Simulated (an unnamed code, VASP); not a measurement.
## PtSe2: VASP beside the unnamed code

One calculation is typed for both programs; each brings its own data sets. How far apart do they land? The cell is taken from a series of runs on this material, whose earlier steps may have relaxed, scaled, displaced or heated it; both programs get it as it stands.

Calculated with the unnamed code; plane waves, with VASP 6.6.1 beside it; PBE.

## (1) The structure

The cell holds 3 atoms: 1 Pt and 2 Se. Its edges and angles: a = 3.817 Å, b = 3.682 Å, c = 30.460 Å, α = 90.0°, β = 90.0°, γ = 121.2°. Vacuum lies along c.

## (2) VASP: zone-centre phonons, PBE

Second derivatives magnify differences that forces hide, and they need a tight electronic threshold.

Lines of VASP's logs that name or quote its potential files are left out.

INCAR

```
SYSTEM = PtSe2
PREC = Accurate
ENCUT = 500
EDIFF = 1E-08
NELM = 120
ISMEAR = 1
SIGMA = 0.2
LREAL = .FALSE.
ALGO = Normal
GGA = PE
NBANDS = 17
LASPH = .TRUE.
LORBIT = 11
LWAVE = .FALSE.
LCHARG = .FALSE.
ISIF = 2
LDIPOL = .TRUE.
IDIPOL = 3
DIPOL = 0.5 0.5 0.328
LVHAR = .TRUE.
IBRION = 8
GGA_COMPAT = .FALSE.
NELMDL = -8
KPAR = 2
```

POSCAR

```
PtSe2
1.0
    3.8174348899      0.0000000000      0.0000000000
   -1.9087174449      3.1485672303      0.0000000000
    0.0000000000      0.0000000000     30.4600000000
Pt Se
1 2
Direct
    0.3247398217      0.6494796434      0.3282994091
    0.6709634225      0.3419268451      0.3748190147
    0.6709634225      0.3419268451      0.2817798035
```

KPOINTS

```
Automatic mesh
0
Gamma
15 15 1
0 0 0
```

Potentials, in the order of the species: Pt and Se (PBE family, release 64).

Launch:

```console
mpirun -np 2 vasp_std
```

Numbers of over 12 decimals in the logs are rounded to 6 here.

What it wrote:

```text
[banner, memory and clock lines left out]
running    2 mpi-ranks, on    1 nodes
 distrk:  each k-point on    1 cores,    2 groups
 distr:  one band on    1 cores,    1 groups

 POSCAR found type information on POSCAR PtSe
 POSCAR found :  2 types and       3 ions
 LDA part: xc-table for (Slater+PW92), standard interpolation
 POSCAR, INCAR and KPOINTS ok, starting setup
 FFT: planning ... GRIDC
 FFT: planning ... GRID_SOFT
 FFT: planning ... GRID
 WAVECAR not read
 entering main loop
       N       E                     dE             d eps       ncg     rms          rms(c)
DAV:   1     0.170721664269E+03    0.17072E+03   -0.65801E+03  2176   0.871E+02
DAV:   2     0.714225761823E+01   -0.16358E+03   -0.15629E+03  3712   0.152E+02
DAV:   3    -0.130631538344E+02   -0.20205E+02   -0.19968E+02  2680   0.681E+01
DAV:   4    -0.134264614421E+02   -0.36331E+00   -0.35981E+00  2837   0.108E+01
DAV:   5    -0.134327774738E+02   -0.63160E-02   -0.63123E-02  3002   0.134E+00
DAV:   6    -0.134329454437E+02   -0.16797E-03   -0.16795E-03  3052   0.195E-01
DAV:   7    -0.134329509176E+02   -0.54739E-05   -0.54744E-05  3300   0.302E-02
DAV:   8    -0.134329510333E+02   -0.11574E-06   -0.11558E-06  3044   0.343E-03    0.119E+01
DAV:   9    -0.131415088296E+02    0.29144E+00   -0.47641E+00  2963   0.156E+01    0.816E+00
DAV:  10    -0.130143519751E+02    0.12716E+00   -0.19070E+00  2712   0.125E+01    0.348E+00
DAV:  11    -0.129031386457E+02    0.11121E+00   -0.35775E-01  2663   0.479E+00    0.381E-01
DAV:  12    -0.129025797757E+02    0.55887E-03   -0.23420E-02  2851   0.103E+00    0.202E-01
DAV:  13    -0.129024913318E+02    0.88444E-04   -0.98876E-04  2911   0.211E-01    0.964E-02
DAV:  14    -0.129024491456E+02    0.42186E-04   -0.92734E-05  2886   0.592E-02    0.327E-02
[...]
DAV:  22    -0.129025672573E+02   -0.14916E-05   -0.33419E-08  2469   0.964E-04    0.299E-04
DAV:  23    -0.129025688015E+02   -0.15442E-05   -0.24728E-08  2228   0.453E-04    0.234E-04
DAV:  24    -0.129025693123E+02   -0.51075E-06   -0.11395E-08  2191   0.237E-04    0.149E-04
DAV:  25    -0.129025696453E+02   -0.33305E-06   -0.31807E-09  2281   0.228E-04    0.319E-05
DAV:  26    -0.129025698476E+02   -0.20230E-06   -0.11417E-09  2239   0.972E-05    0.223E-05
DAV:  27    -0.129025699489E+02   -0.10124E-06    0.21044E-10  2235   0.613E-05    0.188E-05
DAV:  28    -0.129025699771E+02   -0.28217E-07    0.75536E-10  2041   0.325E-05    0.138E-05
DAV:  29    -0.129025699861E+02   -0.90361E-08    0.83260E-10  1937   0.246E-05
   1 F= -.12902570E+02 E0= -.12901919E+02  d E =-.195376E-02
 Linear response reoptimize wavefunctions to high precision
DAV:   1    -0.129025699886E+02   -0.24427E-08    0.88207E-10  1949   0.103E-05
DAV:   2    -0.129025699886E+02    0.18190E-10    0.89940E-10  2178   0.270E-06
 Linear response DOF=           6
 Linear response progress:
  Degree of freedom:   1/  6
       N       E                     dE             d eps       ncg     rms          rms(c)
RMM:   1    -0.258922021408E+00   -0.25892E+00   -0.27881E-01  7007   0.326E+00
RMM:   2    -0.253208712227E+00    0.57133E-02   -0.71758E-03  5992   0.488E-01    0.183E-01
RMM:   3    -0.253314377875E+00   -0.10567E-03   -0.26584E-04  5847   0.103E-01    0.113E-01
RMM:   4    -0.253961997112E+00   -0.64762E-03   -0.38917E-04  6183   0.117E-01    0.206E-02
RMM:   5    -0.253924283256E+00    0.37714E-04   -0.29119E-05  6171   0.293E-02    0.848E-03
RMM:   6    -0.253910316889E+00    0.13966E-04   -0.68761E-06  6452   0.120E-02    0.163E-03
RMM:   7    -0.253900938135E+00    0.93788E-05   -0.16194E-07  6536   0.442E-03    0.853E-04
RMM:   8    -0.253894465273E+00    0.64729E-05   -0.47424E-07  6800   0.125E-03    0.442E-04
RMM:   9    -0.253891947720E+00    0.25176E-05   -0.23355E-07  6726   0.670E-04    0.117E-04
RMM:  10    -0.253890970616E+00    0.97710E-06    0.11409E-08  6769   0.258E-04    0.244E-05
RMM:  11    -0.253891161715E+00   -0.19110E-06   -0.11664E-08  7201   0.870E-05    0.232E-05
RMM:  12    -0.253891458724E+00   -0.29701E-06   -0.39799E-09  6814   0.478E-05    0.466E-06
RMM:  13    -0.253891563206E+00   -0.10448E-06   -0.84905E-09  7018   0.282E-05    0.336E-06
RMM:  14    -0.253891521371E+00    0.41835E-07   -0.69804E-10  6853   0.195E-05    0.693E-07
RMM:  15    -0.253891523619E+00   -0.22486E-08    0.16751E-09  6408   0.172E-05    0.448E-07
 first order change of Fermi-energy   0.35289E-02
 force on displaced ion       1 direction 1 :  -3.150  -0.062   0.000
 Linear response progress:
  Degree of freedom:   2/  6
       N       E                     dE             d eps       ncg     rms          rms(c)
RMM:   1    -0.257545382189E+00   -0.25755E+00   -0.27523E-01  3973   0.325E+00
RMM:   2    -0.253052080198E+00    0.44933E-02   -0.68988E-03  3387   0.479E-01    0.182E-01
RMM:   3    -0.253068677838E+00   -0.16598E-04   -0.36318E-04  3317   0.112E-01    0.110E-01
RMM:   4    -0.253646762864E+00   -0.57809E-03   -0.53790E-04  3685   0.127E-01    0.238E-02
RMM:   5    -0.253626767654E+00    0.19995E-04   -0.29299E-05  3629   0.333E-02    0.125E-02
RMM:   6    -0.253601535154E+00    0.25232E-04   -0.13700E-05  3720   0.200E-02    0.437E-03
RMM:   7    -0.253601828495E+00   -0.29334E-06   -0.75873E-07  3786   0.556E-03    0.100E-03
RMM:   8    -0.253587559142E+00    0.14269E-04   -0.17445E-07  3799   0.215E-03    0.508E-04
[...]
RMM:   6    -0.274893946621E+00   -0.16217E-03   -0.41100E-05  3845   0.274E-02    0.224E-02
RMM:   7    -0.275028876759E+00   -0.13493E-03   -0.13800E-05  3860   0.175E-02    0.512E-03
RMM:   8    -0.275039434519E+00   -0.10558E-04   -0.12065E-06  3833   0.400E-03    0.324E-03
RMM:   9    -0.275091787565E+00   -0.52353E-04   -0.73982E-06  3812   0.832E-03    0.142E-03
RMM:  10    -0.275105052345E+00   -0.13265E-04   -0.73171E-07  3921   0.249E-03    0.893E-04
RMM:  11    -0.275125180149E+00   -0.20128E-04   -0.16305E-06  3906   0.276E-03    0.444E-04
RMM:  12    -0.275132062821E+00   -0.68827E-05   -0.14117E-06  4021   0.104E-03    0.288E-04
RMM:  13    -0.275139508974E+00   -0.74462E-05   -0.41101E-06  4069   0.136E-03    0.139E-04
RMM:  14    -0.275138840371E+00    0.66860E-06   -0.92335E-07  4132   0.577E-04    0.870E-05
RMM:  15    -0.275137240932E+00    0.15994E-05    0.11976E-07  4198   0.492E-04    0.671E-05
RMM:  16    -0.275136229877E+00    0.10111E-05   -0.36532E-07  4100   0.213E-04    0.437E-05
RMM:  17    -0.275134919310E+00    0.13106E-05   -0.42158E-07  4155   0.180E-04    0.196E-05
RMM:  18    -0.275134155553E+00    0.76376E-06   -0.11935E-07  4044   0.878E-05    0.557E-06
RMM:  19    -0.275133888237E+00    0.26732E-06    0.10762E-07  4035   0.569E-05    0.447E-06
RMM:  20    -0.275133870375E+00    0.17862E-07   -0.94919E-08  4001   0.355E-05    0.111E-06
RMM:  21    -0.275133875206E+00   -0.48314E-08    0.23677E-08  3660   0.272E-05    0.108E-06
 first order change of Fermi-energy   0.29261E+00
 force on displaced ion       1 direction 3 :   0.000   0.002  -2.778
 Linear response progress:
  Degree of freedom:   4/  6
       N       E                     dE             d eps       ncg     rms          rms(c)
RMM:   1    -0.759738533644E-01   -0.75974E-01    0.57034E-02  9362   0.150E+00
RMM:   2    -0.749655173880E-01    0.10083E-02   -0.25133E-03  5948   0.251E-01    0.102E-01
RMM:   3    -0.749072218383E-01    0.58296E-04   -0.12650E-04  6250   0.589E-02    0.582E-02
RMM:   4    -0.749272884734E-01   -0.20067E-04   -0.35895E-05  6635   0.380E-02    0.899E-03
RMM:   5    -0.749413981386E-01   -0.14110E-04   -0.25221E-06  6905   0.853E-03    0.283E-03
RMM:   6    -0.749415376996E-01   -0.13956E-06    0.53945E-07  6886   0.293E-03    0.164E-03
RMM:   7    -0.749414940108E-01    0.43689E-07   -0.72170E-07  6801   0.153E-03    0.449E-04
RMM:   8    -0.749411713939E-01    0.32262E-06   -0.44159E-07  6958   0.585E-04    0.133E-04
RMM:   9    -0.749412064273E-01   -0.35033E-07   -0.15032E-07  6998   0.200E-04    0.617E-05
RMM:  10    -0.749413022749E-01   -0.95848E-07   -0.99521E-08  6890   0.927E-05    0.265E-05
RMM:  11    -0.749413786933E-01   -0.76418E-07   -0.39555E-08  6893   0.662E-05    0.574E-06
RMM:  12    -0.749413858492E-01   -0.71559E-08   -0.34189E-08  7151   0.322E-05    0.283E-06
 first order change of Fermi-energy  -0.16601E-02
 force on displaced ion       2 direction 1 :  -2.269  -0.021   0.001
 Linear response progress:
  Degree of freedom:   5/  6
       N       E                     dE             d eps       ncg     rms          rms(c)
RMM:   2    -0.738651776597E-01    0.11349E-02   -0.24144E-03  3370   0.246E-01    0.912E-02
RMM:   3    -0.737936607984E-01    0.71517E-04   -0.12132E-04  3828   0.569E-02    0.537E-02
RMM:   4    -0.738240045713E-01   -0.30344E-04   -0.13325E-04  3889   0.436E-02    0.401E-02
RMM:   5    -0.737607758714E-01    0.63229E-04   -0.41933E-05  3865   0.284E-02    0.575E-03
RMM:   6    -0.737713477887E-01   -0.10572E-04   -0.81474E-07  3863   0.693E-03    0.206E-03
RMM:   7    -0.737726456981E-01   -0.12979E-05   -0.66319E-07  3924   0.266E-03    0.808E-04
RMM:   8    -0.737725551117E-01    0.90586E-07    0.16330E-09  3841   0.908E-04    0.374E-04
RMM:   9    -0.737717738763E-01    0.78124E-06   -0.14966E-08  3895   0.465E-04    0.991E-05
RMM:  10    -0.737716894878E-01    0.84388E-07   -0.65882E-09  3948   0.155E-04    0.489E-05
RMM:  11    -0.737716918680E-01   -0.23802E-08    0.18217E-09  3903   0.119E-04    0.269E-05
 first order change of Fermi-energy  -0.10388E+00
 force on displaced ion       2 direction 2 :  -0.000  -2.387   0.336
 Linear response progress:
  Degree of freedom:   6/  6
       N       E                     dE             d eps       ncg     rms          rms(c)
RMM:   1    -0.114829147522E+00   -0.11483E+00    0.80298E-02  5878   0.156E+00
RMM:   2    -0.111082506772E+00    0.37466E-02   -0.44456E-03  3791   0.408E-01    0.318E-01
RMM:   3    -0.114734725063E+00   -0.36522E-02   -0.22553E-02  4067   0.511E-01    0.439E-01
RMM:   4    -0.105939399623E+00    0.87953E-02   -0.52828E-03  3903   0.276E-01    0.104E-01
RMM:   5    -0.105866686616E+00    0.72713E-04   -0.33701E-04  3837   0.824E-02    0.292E-02
RMM:   6    -0.105951034711E+00   -0.84348E-04   -0.26157E-05  3863   0.258E-02    0.128E-02
RMM:   7    -0.106031760069E+00   -0.80725E-04   -0.50851E-06  3810   0.137E-02    0.677E-03
RMM:   8    -0.106098557958E+00   -0.66798E-04   -0.19497E-06  3920   0.576E-03    0.219E-03
RMM:   9    -0.106135093854E+00   -0.36536E-04   -0.81088E-07  3847   0.299E-03    0.118E-03
RMM:  10    -0.106185830607E+00   -0.50737E-04   -0.19383E-06  3871   0.357E-03    0.577E-04
RMM:  11    -0.106204664110E+00   -0.18834E-04   -0.74914E-08  3852   0.152E-03    0.258E-04
RMM:  12    -0.106212546077E+00   -0.78820E-05    0.97923E-07  3989   0.853E-04    0.178E-04
RMM:  13    -0.106215403286E+00   -0.28572E-05   -0.23774E-07  4125   0.802E-04    0.866E-05
RMM:  14    -0.106215957215E+00   -0.55393E-06   -0.29886E-07  4147   0.384E-04    0.609E-05
[...]
RMM:  18    -0.106212955172E+00    0.53723E-06   -0.34492E-09  4112   0.774E-05    0.435E-06
RMM:  19    -0.106212836369E+00    0.11880E-06   -0.56350E-08  3992   0.472E-05    0.321E-06
RMM:  20    -0.106212810323E+00    0.26046E-07   -0.28612E-08  3750   0.385E-05    0.116E-06
RMM:  21    -0.106212848575E+00   -0.38252E-07   -0.39719E-08  3710   0.340E-05    0.759E-07
RMM:  22    -0.106212882103E+00   -0.33527E-07   -0.31700E-08  3634   0.314E-05    0.637E-07
RMM:  23    -0.106212945569E+00   -0.63466E-07   -0.31774E-08  3710   0.312E-05    0.364E-07
RMM:  24    -0.106212977462E+00   -0.31893E-07   -0.35013E-08  3522   0.307E-05    0.250E-07
RMM:  25    -0.106212987716E+00   -0.10254E-07   -0.35065E-08  3465   0.305E-05    0.572E-08
 first order change of Fermi-energy  -0.96775E+00
 force on displaced ion       2 direction 3 :   0.000   0.270  -6.840
 Linear response finished
```

Parts of OUTCAR (step 2):

```text
ion  position               nearest neighbor table
   1  0.325  0.649  0.328-   3 2.57   2 2.57   3 2.57   2 2.57   3 2.60   2 2.60
   2  0.671  0.342  0.375-   1 2.57   1 2.57   1 2.60
   3  0.671  0.342  0.282-   1 2.57   1 2.57   1 2.60

  LATTYP: Found a base centered orthorhombic cell.
 ALAT       =     3.8174348899
 B/A-ratio  =     1.6495721976
 C/A-ratio  =     7.9791799673

 Subroutine GETGRP returns: Found  4 space group operations
 (whereof  2 operations were pure point group operations)

The static configuration has the point symmetry C_1h.
 The point group associated with its full space group is C_2v.

 Found     64 irreducible k-points:

   k-points           NKPTS =     64   k-points in BZ     NKDIM =     64   number of bands    NBANDS=     17

   dimension x,y,z NGX =    28 NGY =   28 NGZ =  224
   dimension x,y,z NGXF=    56 NGYF=   56 NGZF=  448

   ENCUT  =  500.0 eV  36.75 Ry    6.06 a.u.   6.96  6.71 55.54*2*pi/ulx,y,z

   NELECT =      22.0000    total number of electrons

 k-points in reciprocal lattice and weights: Automatic mesh
   0.00000000  0.00000000  0.00000000       0.004
   0.06666667  0.00000000  0.00000000       0.018
   0.13333333 -0.00000000  0.00000000       0.018
   0.20000000  0.00000000  0.00000000       0.018
   0.26666667 -0.00000000  0.00000000       0.018
   0.33333333  0.00000000  0.00000000       0.018
   0.40000000  0.00000000  0.00000000       0.018
   0.46666667  0.00000000  0.00000000       0.018
   0.00000000  0.06666667  0.00000000       0.009
[...]
0.00000000  0.46666667  0.00000000       0.009
   0.06666667  0.46666667  0.00000000       0.009

 dipolmoment           0.000000      0.000000      0.000000 electrons x Angstroem

 average (electrostatic) potential at core
       1 -77.2919       2 -62.1755       3 -62.1755

  Total       -1.3285407     -0.4344682     -0.0126337     -0.0000000      0.0000000      0.0000000
  in kB       -5.8139452     -1.9013148     -0.0552874     -0.0000000      0.0000000      0.0000000
  external PRESSURE =      -2.5901825 kB  Pullay stress =       0.0000000 kB

  energy-cutoff  :      500.00
  volume of cell :      366.11
      direct lattice vectors                 reciprocal lattice vectors
     3.817434890  0.000000000  0.000000000     0.261956007  0.158802390  0.000000000
    -1.908717445  3.148567230  0.000000000     0.000000000  0.317604779  0.000000000
     0.000000000  0.000000000 30.460000000     0.000000000  0.000000000  0.032829941

 POSITION                                       TOTAL-FORCE (eV/Angst)
 -----------------------------------------------------------------------------------
      0.00000      2.04493     10.00000         0.000000      0.002383      0.000000
      1.90872      1.07658     11.41699        -0.000000     -0.001191      0.000213
      1.90872      1.07658      8.58301        -0.000000     -0.001191     -0.000213
 -----------------------------------------------------------------------------------
    total drift:                                0.000000      0.000234      0.000000

 Eigenvectors and eigenvalues of the dynamical matrix
 ----------------------------------------------------

   1 f  =    5.699319 THz    35.809879 2PiTHz  190.108826 cm-1    23.570480 meV
             X         Y         Z           dx          dy          dz
      0.000000  2.044930 10.000000     0.000000    0.020638   -0.000000
      1.908717  1.076580 11.416987    -0.000000   -0.016077   -0.706773
      1.908717  1.076580  8.583013    -0.000000   -0.016077    0.706773

   2 f  =    3.939950 THz    24.755435 2PiTHz  131.422581 cm-1    16.294316 meV
             X         Y         Z           dx          dy          dz
      0.000000  2.044930 10.000000     0.000000    0.000000    0.488921
      1.908717  1.076580 11.416987     0.000000    0.321872   -0.526191
      1.908717  1.076580  8.583013    -0.000000   -0.321872   -0.526191

   3 f  =    3.246229 THz    20.396658 2PiTHz  108.282541 cm-1    13.425318 meV
             X         Y         Z           dx          dy          dz
      0.000000  2.044930 10.000000     0.000000    0.669117   -0.000000
      1.908717  1.076580 11.416987    -0.000000   -0.525042    0.021712
      1.908717  1.076580  8.583013    -0.000000   -0.525042   -0.021712

   4 f  =    3.029363 THz    19.034046 2PiTHz  101.048658 cm-1    12.528431 meV
             X         Y         Z           dx          dy          dz
      0.000000  2.044930 10.000000    -0.000000    0.000000   -0.000000
      1.908717  1.076580 11.416987     0.707107    0.000000    0.000000
      1.908717  1.076580  8.583013    -0.707107   -0.000000    0.000000

   5 f  =    2.969412 THz    18.657368 2PiTHz   99.048935 cm-1    12.280497 meV
             X         Y         Z           dx          dy          dz
      0.000000  2.044930 10.000000    -0.668965    0.000000    0.000000
      1.908717  1.076580 11.416987     0.525588   -0.000000    0.000000
      1.908717  1.076580  8.583013     0.525588   -0.000000   -0.000000

   6 f  =    2.708160 THz    17.015870 2PiTHz   90.334490 cm-1    11.200044 meV
             X         Y         Z           dx          dy          dz
      0.000000  2.044930 10.000000    -0.000000    0.000000    0.153412
      1.908717  1.076580 11.416987     0.000000   -0.625528   -0.311364
      1.908717  1.076580  8.583013    -0.000000    0.625528   -0.311364

   7 f/i=    0.000445 THz     0.002796 2PiTHz    0.014845 cm-1     0.001841 meV
             X         Y         Z           dx          dy          dz
      0.000000  2.044930 10.000000     0.743294   -0.000000   -0.000000
      1.908717  1.076580 11.416987     0.473030   -0.000000    0.000000
      1.908717  1.076580  8.583013     0.473030   -0.000000   -0.000000

   8 f/i=    0.002643 THz     0.016608 2PiTHz    0.088168 cm-1     0.010931 meV
             X         Y         Z           dx          dy          dz
      0.000000  2.044930 10.000000    -0.000000   -0.742870    0.000000
      1.908717  1.076580 11.416987    -0.000000   -0.473362   -0.000078
      1.908717  1.076580  8.583013    -0.000000   -0.473362    0.000078

   9 f/i=    0.739161 THz     4.644283 2PiTHz   24.655745 cm-1     3.056921 meV
             X         Y         Z           dx          dy          dz
      0.000000  2.044930 10.000000    -0.000000   -0.000000   -0.858732
      1.908717  1.076580 11.416987     0.000000    0.071508   -0.355213
      1.908717  1.076580  8.583013    -0.000000   -0.071508   -0.355213

 ELASTIC MODULI CONTR FROM IONIC RELAXATION (kBar)
 Direction    XX          YY          ZZ          XY          YZ          ZX
 --------------------------------------------------------------------------------
 XX        -173.1648   -103.3097   -167.2773     -0.0000      0.0000      0.0000
 YY        -103.3097   -131.7952   -150.2461     -0.0000      0.0000      0.0000
 ZZ        -167.2773   -150.2461   -197.8650     -0.0000      0.0000      0.0000
 XY          -0.0000     -0.0000     -0.0000    -65.3448     -0.0000     -0.0000
 YZ           0.0000      0.0000      0.0000     -0.0000    -49.0802     -0.0000
 ZX           0.0000      0.0000      0.0000     -0.0000     -0.0000    -47.6205
 --------------------------------------------------------------------------------

 vacuum level on the upper side and lower side of the slab         1.832         1.832
```

Energies printed during the response cycles are not total energies of the cell.

## Rerun: the dipole correction in a response run

The input of VASP's phonon run in step 2 combines linear response (IBRION = 8) with the dipole correction (LDIPOL). VASP doesn't warn of that, but in this version the combination can spoil the modes that move atoms along the normal. The modes show it: a free slab can be moved in any direction at no cost, so three of them must be zero, yet only two lie within 10 cm⁻¹ of zero.

The rerun leaves the dipole correction out. Changes to INCAR:

```diff
-LDIPOL = .TRUE.
-IDIPOL = 3
-DIPOL = 0.5 0.5 0.328
-LVHAR = .TRUE.
-KPAR = 2
+KPAR = 8
```

KPAR shares the k points among the ranks. The runs of the test:

| run | LDIPOL |
| --- | --- |
| first run | on |
| rerun | off |
| finite displacements | on |

The modes in cm⁻¹, with imaginary ones negative and each column sorted, so that a row need not be the same vibration throughout:

| no. | first run | rerun | finite displacements |
| --- | --- | --- | --- |
| 1 | -24.7 | -0.1 | -0.1 |
| 2 | -0.1 | -0.1 | 0.0 |
| 3 | 0.0 | 0.0 | 0.0 |
| 4 | 90.3 | 86.6 | 86.6 |
| 5 | 99.0 | 99.1 | 99.3 |
| 6 | 101.0 | 101.0 | 101.0 |
| 7 | 108.3 | 108.3 | 108.2 |
| 8 | 131.4 | 127.1 | 127.2 |
| 9 | 190.1 | 189.7 | 189.7 |

Finite displacements (IBRION = 6) are an independent check, and do work with the dipole correction. Row by row, the rerun and that check differ by at most 0.3 cm⁻¹. The first run was on 2 MPI ranks of Intel Xeon Platinum 8259CL at 2.50GHz (Skylake/Cascade Lake), shared host. The new runs used another build of VASP 6.6.1, on 8 MPI ranks of AMD EPYC (Zen 3) in a virtual machine, shared host.

Row by row, the first run and the rerun differ most at no. 1 (-24.7 against -0.1 cm⁻¹). The new values replace the first ones. The other numbers above are still those of the first settings.

(Part 1 of 2 ends here.)

[Lines on the potential files, build, host, timing and source positions are cut from VASP's logs without a mark.]

[Logs are printed without paths, hosts, clocks, repeated set-up lines and the standing remarks that a program may print on its own settings, such as how far it seeks lower states.]

[Hosts, paths, dates, database ids (printed as entryN), source tags and the programs' standing remarks are cut or masked in the printed files.]

[VASP runs that did not converge can be left out without a line of their own.]
